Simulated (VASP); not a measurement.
# Quasiparticle energies of Cu2O (Cuprite) in VASP, part 3 of 3

Aim: the quasiparticle gap of Cu2O (Cuprite), and what it costs to get it. The cell has space group Pn-3m. The start is a cell from a database of measured crystal structures.

VASP 6.6.1, plane waves and PAW; the level of theory is named at each step.

So far, quasiparticle gap on the mesh (eV): step 4 (G0W0, ENCUTGW 80, bands in the sums 128) 1.51; step 6 (G0W0, ENCUTGW 110, bands in the sums 208) 1.48. Also gap on the k-mesh (eV): step 3 (empty bands) 0.542.

The database entry behind the starting cell differs from later determinations by our own check (0.1 to 0.3 % short, probably kX units), so it need not match the best structure at ambient conditions.

## (7) Empty bands

This step: LDA, no spin polarisation; plane waves and PAW (Cu_GW, O_GW) (VASP 6.6.1).

The empty bands are made again, for the run that follows.

Input file INCAR:

```
SYSTEM = Cu2O
PREC = Accurate
ENCUT = 440
ISMEAR = 0
SIGMA = 0.01
LREAL = .FALSE.
GGA = CA
NBANDS = 296
LASPH = .TRUE.
ALGO = Exact
NELM = 1
LWAVE = .TRUE.
LCHARG = .FALSE.
LOPTICS = .TRUE.
NEDOS = 1000
CSHIFT = 0.1
```

Input file POSCAR:

```
Cu2O
1.0
    4.2600000000      0.0000000000      0.0000000000
    0.0000000000      4.2600000000      0.0000000000
    0.0000000000      0.0000000000      4.2600000000
Cu O
4 2
Direct
    0.2500000000      0.2500000000      0.2500000000
    0.2500000000      0.7500000000      0.7500000000
    0.7500000000      0.7500000000      0.2500000000
    0.7500000000      0.2500000000      0.7500000000
    0.0000000000      0.0000000000      0.0000000000
    0.5000000000      0.5000000000      0.5000000000
```

Input file KPOINTS:

```
Automatic mesh
0
Gamma
4 4 4
0 0 0
```

PAW data sets: Cu_GW and O_GW (LDA family, release 64).

On the command line:

```console
mpirun -np 8 vasp_std
```

What it wrote:

```text
[banner, memory and clock lines left out]
running    8 mpi-ranks, on    1 nodes
[...]
[... a notice as in an earlier step ...]

 LDA part: xc-table for (Slater(with rela. corr.)+CA(PZ))
 , standard interpolation
 found WAVECAR, reading the header
  number of bands has changed, file:    34 present:   296
  trying to continue reading WAVECAR, but it might fail
 POSCAR, INCAR and KPOINTS ok, starting setup
[...]
reading WAVECAR
 random initialization beyond band           34
 the WAVECAR file was read successfully
 initial charge from wavefunction
 entering main loop
       N       E                     dE             d eps       ncg     rms          rms(c)
[... 1 cycle as in an earlier step ...]
   1 F= -.32629450E+02 E0= -.32629450E+02  d E =-.208731E-37
 writing wavefunctions
 optical routines
 imaginary and real dielectric function
 recalculating local potential from charge density
 direction            1
 direction            2
 direction            3
```

Run time: 41 s. Hardware: 8 MPI ranks of AMD EPYC 7R43, shared host; peak memory 1.6 GiB.

From OUTCAR (step 7):

```text
  Total       -4.9753189     -4.9753189     -4.9753189      0.0000000      0.0000000      0.0000000
  in kB     -103.1104554   -103.1104554   -103.1104554      0.0000000      0.0000000      0.0000000
  external PRESSURE =    -103.1104554 kB  Pullay stress =       0.0000000 kB

 POSITION                                       TOTAL-FORCE (eV/Angst)
 -----------------------------------------------------------------------------------
      1.06500      1.06500      1.06500        -0.000000      0.000000      0.000000
      1.06500      3.19500      3.19500        -0.000000     -0.000000     -0.000000
      3.19500      3.19500      1.06500         0.000000     -0.000000      0.000000
      3.19500      1.06500      3.19500         0.000000      0.000000     -0.000000
      0.00000      0.00000      0.00000        -0.000000     -0.000000      0.000000
      2.13000      2.13000      2.13000        -0.000000     -0.000000      0.000000
 -----------------------------------------------------------------------------------
    total drift:                                0.000000      0.000000      0.000000

[... 3 parts as in an earlier step ...]

[... 2 further parts left out ...]
[key lines of the parts left out:]
E-fermi :   3.1430
```

WAVECAR now holds 296 bands for 56 electrons.

## (8) G0W0, ENCUTGW 140, bands in the sums 296

This step: G0W0 on LDA, no spin polarisation; plane waves and PAW (Cu_GW, O_GW) (VASP 6.6.1).

ENCUTGW rises to 140 eV and the bands with it, to about the number of plane waves under that cutoff.

Input file INCAR:

```
SYSTEM = Cu2O
PREC = Accurate
ENCUT = 440
ISMEAR = 0
SIGMA = 0.01
LREAL = .FALSE.
GGA = CA
NBANDS = 296
LASPH = .TRUE.
ALGO = EVGW0
NELMGW = 1
ENCUTGW = 140
NOMEGA = 48
PRECFOCK = Fast
NBANDSGW = 40
LWAVE = .FALSE.
LCHARG = .FALSE.
```

POSCAR is that of step 7.

KPOINTS is that of step 7.

On the command line:

```console
mpirun -np 8 vasp_std
```

What it wrote:

```text
[banner, memory and clock lines left out]
running    8 mpi-ranks, on    1 nodes
[...]
[... a notice as in an earlier step ...]

|                                                                             |
|           W    W    AA    RRRRR   N    N  II  N    N   GGGG   !!!           |
|           W    W   A  A   R    R  NN   N  II  NN   N  G    G  !!!           |
|           W    W  A    A  R    R  N N  N  II  N N  N  G       !!!           |
|           W WW W  AAAAAA  RRRRR   N  N N  II  N  N N  G  GGG   !            |
|           WW  WW  A    A  R   R   N   NN  II  N   NN  G    G                |
|           W    W  A    A  R    R  N    N  II  N    N   GGGG   !!!           |
|                                                                             |
|     The default for ENCUTGWSOFT is different in this version of VASP.       |
|     please manually set ENCUTGWSOFT =140 in the INCAR file.                 |
|                                                                             |

[...]
total number of BLAS operations       6207.74 Gflops
NQ=   6    0.5000    0.5000    0.0000,
|.........|.........|.........|.........|.........|.........|.........|.........
 performed      10875000 updates of chi_q(r,r)
 total number of BLAS operations       7308.50 Gflops
NQ=   7    0.2500    0.2500    0.2500,
|.........|.........|.........|.........|.........|.........|.........|.........
 performed      12545000 updates of chi_q(r,r)
 total number of BLAS operations       8432.68 Gflops
NQ=   8    0.5000    0.2500    0.2500,
|.........|.........|.........|.........|.........|.........|.........|.........
 performed      14831000 updates of chi_q(r,r)
 total number of BLAS operations      10057.15 Gflops
NQ=   9    0.5000    0.5000    0.2500,
|.........|.........|.........|.........|.........|.........|.........|.........
 performed      16691000 updates of chi_q(r,r)
 total number of BLAS operations      11326.12 Gflops
NQ=  10    0.5000    0.5000    0.5000,
|.........|.........|.........|.........|.........|.........|.........|.........
 performed      17888000 updates of chi_q(r,r)
 total number of BLAS operations      12211.33 Gflops
 resolving degeneracies of screened two electron integrals

 calculate QP shifts <psi_nk| G(iteration)W_0 |psi_nk>: iteration 1
 entering main loop
[key lines of the parts left out:]
E-fermi :   3.3256
```

Wall time 11 min (8 MPI ranks); peak memory 2.4 GiB; 90 min of CPU time.

Parts of OUTCAR (step 8):

```text
 QP shifts <psi_nk| G(iteration)W_0 |psi_nk>: iteration 1
 for sc-GW calculations column KS-energies equals QP-energies in previous step
 and V_xc(KS)=  KS-energies - (<T + V_ion + V_H > + <T+V_H+V_ion>^1  + <V_x>^1)
 k-point   1 :       0.0000    0.0000    0.0000
  band No.  KS-energies  QP-energies   sigma(KS)   V_xc(KS)     V^pw_x(r,r')   Z            occupation Imag(sigma)
    ...
     25       1.4908       1.1686     -20.7460     -20.2119     -29.7160       0.6031       2.0000       0.1315
     26       3.0544       2.8585     -20.1871     -19.8901     -26.2759       0.6595       2.0000       0.0226
     27       3.0544       2.8585     -20.1871     -19.8901     -26.2759       0.6595       2.0000       0.0226
     28       3.0544       2.8585     -20.1871     -19.8901     -26.2759       0.6595       2.0000       0.0226
     29       3.5967       4.3327     -17.9435     -19.0304     -16.7010       0.6772       0.0000      -0.2267
     30       4.2718       4.5546      -9.0982      -9.4638      -5.5279       0.7736       0.0000      -0.1341
     31       4.2718       4.5546      -9.0982      -9.4638      -5.5279       0.7736       0.0000      -0.1341
     32      10.9320      11.9047     -13.7853     -15.1032      -8.0873       0.7381       0.0000      -0.6047
    ...

[... 1 part as in an earlier step ...]

[... 2 further parts left out ...]
[key lines of the parts left out:]
E-fermi :   3.3256
```

The gap is now 1.474 eV, -2 meV against the GW run before. VASP warns that the automatic setting of its frequency mesh failed and advises more k points, so the value is in doubt.

## (9) Summary

This step: GW series: G0W0 on LDA; plane waves and PAW (VASP 6.6.1).

No new run; the numbers come from the runs before.

This step gave:

```yaml
gap_extrapolated_to_a_complete_basis: 1.440 eV
direct_gap_extrapolated_to_a_complete_basis: 1.440 eV
```

Cost is wall time times ranks on a shared host, with the step that makes the empty bands. GW runs:

| level | bands | ENCUTGW (eV) | NOMEGA | k mesh | starting gap (eV) | quasiparticle gap (eV) | direct gap (eV) | cost (core minutes) |
| --- | --- | --- | --- | --- | --- | --- | --- | --- |
| G0W0 | 128 | 80 | 48 | 4x4x4 | 0.5423 | 1.512 | 1.512 | 43.73 |
| G0W0 | 208 | 110 | 48 | 4x4x4 | 0.5423 | 1.477 | 1.477 | 65.08 |
| G0W0 | 296 | 140 | 48 | 4x4x4 | 0.5423 | 1.474 | 1.474 | 95.61 |

## (10) Outcome

- G0W0 on LDA, 296 bands, ENCUTGW 140 eV, NOMEGA 48, mesh 4×4×4: 0.542 → 1.474 eV
- G0W0 on LDA, 128 bands, ENCUTGW 80 eV, NOMEGA 48, mesh 4×4×4: 0.542 → 1.511 eV
- gap at a complete basis (linear in ENCUTGW^-3/2): 1.44 eV

**Reading.** G0W0 gives a quasiparticle gap of 1.474 eV on the mesh, 0.93 eV over the LDA gap on the same mesh. On mesh and path the starting valence top lies at Γ and the conduction bottom at Γ, so the starting gap is direct. Both points lie on the GW mesh. The steps of the series move the gap by -35, -2 meV; the last costs 1.5 times the one before. The last step lies within a tolerance of 30 meV, picked for this account, and the last two together move the gap by -37 meV. Extrapolated from the last three points to a complete basis, the gap is 1.44 eV, -34 meV from the dearest run. The extrapolation removes the error of the response basis alone, at this mesh, ENCUT and data set. In Cu_GW the d shell is in the valence without all the semicore s and p states of the same shell; those stay frozen in the core, and how far that moves the GW gap wasn't tested here. The given cell is kept, although it stands at -10.3 GPa at LDA and ENCUT = 440 eV, which holds the mismatch of the given cell with this functional and any basis-set error. VASP warned that the automatic setting of its frequency mesh failed, and advised more k points, in all GW runs. Those values are in doubt. Not tabulated here, as repeats of values shown or as unfit to read for their mesh, reference level or band range: eps2 curves (empty bands); eps1 curves and static values (empty bands); gaps (empty bands).

Calculation against experiment:

| quantity | measured | LDA | G0W0 on LDA |
| --- | --- | --- | --- |
| band gap (direct gap) (eV) | 2.17 | 0.54 (-1.63 eV) | 1.47 (-0.70 eV) |

Measured values from arxiv:2103.03167 (2021).

How well it matches: The band gap is off by -0.70 eV at G0W0 on LDA: a clear miss. Zero-point and thermal motion shift the measured gap.

## A fault in the set-up: too few frequencies

The main run discussed here is shown in an earlier part, not in this one.

The log of the run of G0W0 on LDA for Cu2O with 208 bands and a gap of 1.477 eV flags a fault:

```text
 -----------------------------------------------------------------------------
|                                                                             |
|           W    W    AA    RRRRR   N    N  II  N    N   GGGG   !!!           |
|           W    W   A  A   R    R  NN   N  II  NN   N  G    G  !!!           |
|           W    W  A    A  R    R  N N  N  II  N N  N  G       !!!           |
|           W WW W  AAAAAA  RRRRR   N  N N  II  N  N N  G  GGG   !            |
|           WW  WW  A    A  R   R   N   NN  II  N   NN  G    G                |
|           W    W  A    A  R    R  N    N  II  N    N   GGGG   !!!           |
|                                                                             |
|     Automatic setting of frequency mesh for GW failed. Frequency mesh       |
|     properly not suitable for determining QP energies. Consider             |
|     increasing number of kpoints.                                           |
|                                                                             |
 -----------------------------------------------------------------------------
```

The input set NOMEGA = 48 and nothing else about the grid, which reaches 137 eV with a spacing of 0.58 eV near 10 eV. Its first step, 0.30 eV, is too large beside a starting gap of 0.54 eV. The warning suggests more k points, but the grid itself can be refined on the same mesh. Unless CSHIFT is set, fewer frequencies also mean a wider broadening of the response, and a wide broadening shifts the quasiparticle levels.

The cure is more frequencies, with the end of the grid's dense part (OMEGAMAX) set by hand. CSHIFT is fixed as well, or the broadening would change with every grid. After a fresh ground state and empty bands, the GW step runs with these changes:

```diff
-NOMEGA = 48
+NOMEGA = 384
+MAXMEM = 1400
+OMEGAMAX = 30
+CSHIFT = 0.2
```

MAXMEM only caps each rank's memory. Started by `mpirun -np 16 vasp_std`, it gives these band edges in OUTCAR:

```text
 k-point   1 :       0.0000    0.0000    0.0000
  band No.  KS-energies  QP-energies   sigma(KS)   V_xc(KS)     V^pw_x(r,r')   Z            occupation Imag(sigma)
    ...
     28       3.0543       2.9081     -20.1132     -19.8904     -26.2760       0.6563       2.0000       0.0610
     29       3.5967       4.3416     -17.9257     -19.0306     -16.7010       0.6742       0.0000      -0.0442
```

One finer run alone wouldn't show convergence, so it is part of a series:

| run | NOMEGA | OMEGAMAX (eV) | CSHIFT (eV) | spacing near 10 eV (eV) | grid warning | gap (eV) | wall time |
| --- | --- | --- | --- | --- | --- | --- | --- |
| first run | 48 | default | default | 0.58 | yes | 1.477 | 7.3 min |
| the same again | 48 | default | default | 0.58 | yes | 1.477 | 92 s |
| test | 192 | 30 | 0.4 | 0.21 | no | 1.466 | 97 s |
| test | 192 | 30 | 0.2 | 0.21 | no | 1.433 | 97 s |
| rerun | 384 | 30 | 0.2 | 0.14 | no | 1.433 | 1.9 min |
| test | 384 | 30 | 0.1 | 0.14 | no | 1.423 | 1.9 min |

Doubling the grid from 192 to 384 points moves the gap by under 1 meV, and the warning is gone. Halving the broadening from 0.4 to 0.2 eV moves it by 33 meV, and halving it again by 10 meV. So the frequency integration is now good to about 0.03 eV. The first run was on 8 MPI ranks of AMD EPYC 7R43 (Zen 3), shared host. The new runs used another build of VASP 6.6.1, on 16 MPI ranks of AMD EPYC (Zen 5) in a virtual machine, shared host.

Each of these GW runs was repeated in this way:

| run | first gap (eV) | rerun (eV) | change (eV) | NOMEGA | last doubling (eV) | wall time, on various hosts |
| --- | --- | --- | --- | --- | --- | --- |
| G0W0 on LDA, 128 bands, ENCUTGW 80 eV | 1.511 | 1.472 | -0.040 | 48 → 384 | 0.000 | 4.7 min (8 ranks) → 5.9 min (8 ranks) |
| G0W0 on LDA, 208 bands, ENCUTGW 110 eV | 1.477 | 1.433 | -0.043 | 48 → 384 | 0.000 | 7.3 min (8 ranks) → 1.9 min (16 ranks) |
| G0W0 on LDA, 296 bands, ENCUTGW 140 eV (step 8) | 1.474 | 1.433 | -0.041 | 48 → 384 | 0.000 | 11 min (8 ranks) → 3.2 min (8 ranks) |

The coarse grids put every gap about 0.04 eV too high. The reruns' values replace them. Differences between these gaps change by up to 0.004 eV. The gap extrapolated in ENCUTGW^(-3/2) (from 3 runs) becomes 1.396 eV in place of 1.440 eV. Anything else that rests on VASP's first quasiparticle levels still carries the first grid's error. Convergence in the bands, the response cutoff and the k mesh is a separate matter, which this test doesn't settle.

[Lines on the potential files, build, host, timing and source positions are cut from VASP's logs without a mark.]

[Logs are printed without paths, hosts, clocks, repeated set-up lines and the standing remarks that a program may print on its own settings, such as how far it seeks lower states.]

[Hosts, paths, dates, database ids (printed as entryN), source tags and the programs' standing remarks are cut or masked in the printed files.]

[Pressures printed for these runs are not shown converged in the cutoff: they can be off by several GPa and have the wrong sign.]

[In band tables of VASP the shares of atoms and orbitals are scaled to a sum of 1 inside the atoms' spheres.]
